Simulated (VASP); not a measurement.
GePd:

```xyz
8
Lattice="5.7744 0.0679 0.0004 0.0411 3.5571 0.0232 0.0004 0.0416 6.3929" Properties=species:S:1:pos:R:3 pbc="T T T"
Ge    1.1774    2.7783    0.3514
Ge    2.0027    1.0389    3.6645
Ge    4.5743    0.8658    5.8945
Ge    3.7117    2.7078    2.7342
Pd    3.0854    2.6458    5.2544
Pd    5.6277    0.8870    1.7772
Pd    2.9615    0.8046    1.1496
Pd    0.0468    2.5548    4.4517
```

The cell was built by a generator and needn't be a form met in nature.

- Program: VASP 6.6.1
- Task: relaxation of cell and atoms
- Functional: PBE
- Potentials or basis: VASP PAW PBE potentials, release 64 (Ge_d, Pd)
- Cutoff: 520 eV
- k mesh: 4 × 6 × 4
- Occupations: gaussian, width 0.15 eV
- Spin: no spin polarisation

At the start: pressure 6.8 GPa; volume 16.41 Å³/atom.

Where does the relaxation end?

Over 24 steps the energy falls by 172.2 meV/atom and the volume is 16.57 Å³/atom (+1.0 %); space group Pnma (No. 62, to 0.05 Å).

Step by step:
| step | energy change (eV) | largest force (eV/Å) | pressure (GPa) | volume (Å³) |
| --- | --- | --- | --- | --- |
| 1 | 0.0000 | 2.9310 | 6.80 | 131.29 |
| 2 | -0.6599 | 0.9628 | -8.49 | 144.95 |
| 3 | -0.7214 | 1.2324 | -5.65 | 141.38 |
| 4 | -1.1642 | 0.6738 | -0.92 | 133.80 |
| 5 | -1.2019 | 0.6484 | 1.75 | 131.01 |
| 6 | -1.3070 | 0.4975 | 0.46 | 131.99 |
| 7 | -1.3197 | 0.4537 | 0.07 | 132.41 |
| 8 | -1.3570 | 0.1946 | -0.25 | 132.65 |
| 9 | -1.3627 | 0.1658 | -0.29 | 132.75 |
| 10 | -1.3630 | 0.1658 | -0.40 | 132.78 |
| 11 | -1.3696 | 0.1340 | 0.36 | 131.87 |
| 12 | -1.3697 | 0.1289 | 0.88 | 131.47 |
| 13 | -1.3735 | 0.0912 | 0.90 | 131.75 |
| 14 | -1.3748 | 0.0723 | 0.68 | 131.91 |
| 15 | -1.3756 | 0.0958 | 0.52 | 132.24 |
| 16 | -1.3756 | 0.0848 | 0.44 | 132.14 |
| 17 | -1.3756 | 0.0926 | 0.31 | 132.19 |
| 18 | -1.3756 | 0.0881 | 0.35 | 132.17 |
| 19 | -1.3769 | 0.0553 | -0.05 | 132.55 |
| 20 | -1.3770 | 0.0421 | -0.11 | 132.64 |
| 21 | -1.3770 | 0.0426 | -0.28 | 132.67 |
| 22 | -1.3770 | 0.0522 | -0.09 | 132.65 |
| 23 | -1.3770 | 0.0430 | -0.05 | 132.66 |
| 24 | -1.3772 | 0.0278 | 0.00 | 132.59 |

Final structure:
```
Ge Pd
1.0
     5.84750   -0.00038    0.00083
     0.00002    3.57923    0.00092
    -0.00073    0.00271    6.33489
Ge Pd
4 4
Cartesian
  1.0739 2.6430 0.4471
  1.8310 0.8465 3.6141
  4.7532 0.8418 5.7938
  3.9970 2.6419 2.6266
  2.9366 2.6385 5.0804
  5.8183 0.8484 1.9183
  2.8941 0.8513 1.1567
  0.0102 2.6325 4.3268
```

Run time: the PBE cell relaxation behind this (8 atoms in its input) needed 8.9 min of wall time on 4 MPI ranks of Intel Xeon Platinum 8488C (Sapphire Rapids). Command: `mpirun -np 4 vasp_std > vasp.out`. The host was shared with other jobs.

Refining the calculation:

There is a warning in the output of the VASP run above:

```
You have a (more or less) 'small supercell' and for smaller cells
it is recommended to use the reciprocal-space projection scheme!
The real-space optimization is not efficient for small cells and it
is also less accurate ...
Therefore, set LREAL=.FALSE. in the INCAR file.
```

LREAL = Auto evaluates the projectors on a real-space grid. That approximation is meant to save time in large cells, and LREAL = .FALSE. avoids its error.

The run was repeated with this line in the INCAR, all else as before:

```
LREAL = .FALSE.
```

The warning no longer appears.

|  | first run | second run |
| --- | --- | --- |
| relaxed volume per atom (Å³) | 16.57 | 16.58 |
| relaxed length of the first cell vector (Å) | 5.847 | 5.849 |
| relaxed length of the second cell vector (Å) | 3.579 | 3.578 |

Here the values hardly move, which could only be known by checking.

Both runs used VASP 6.6.1, the later one in a build with local bug fixes. The second took 43 min on one core of an Intel Xeon Platinum 8375C, on a shared host.
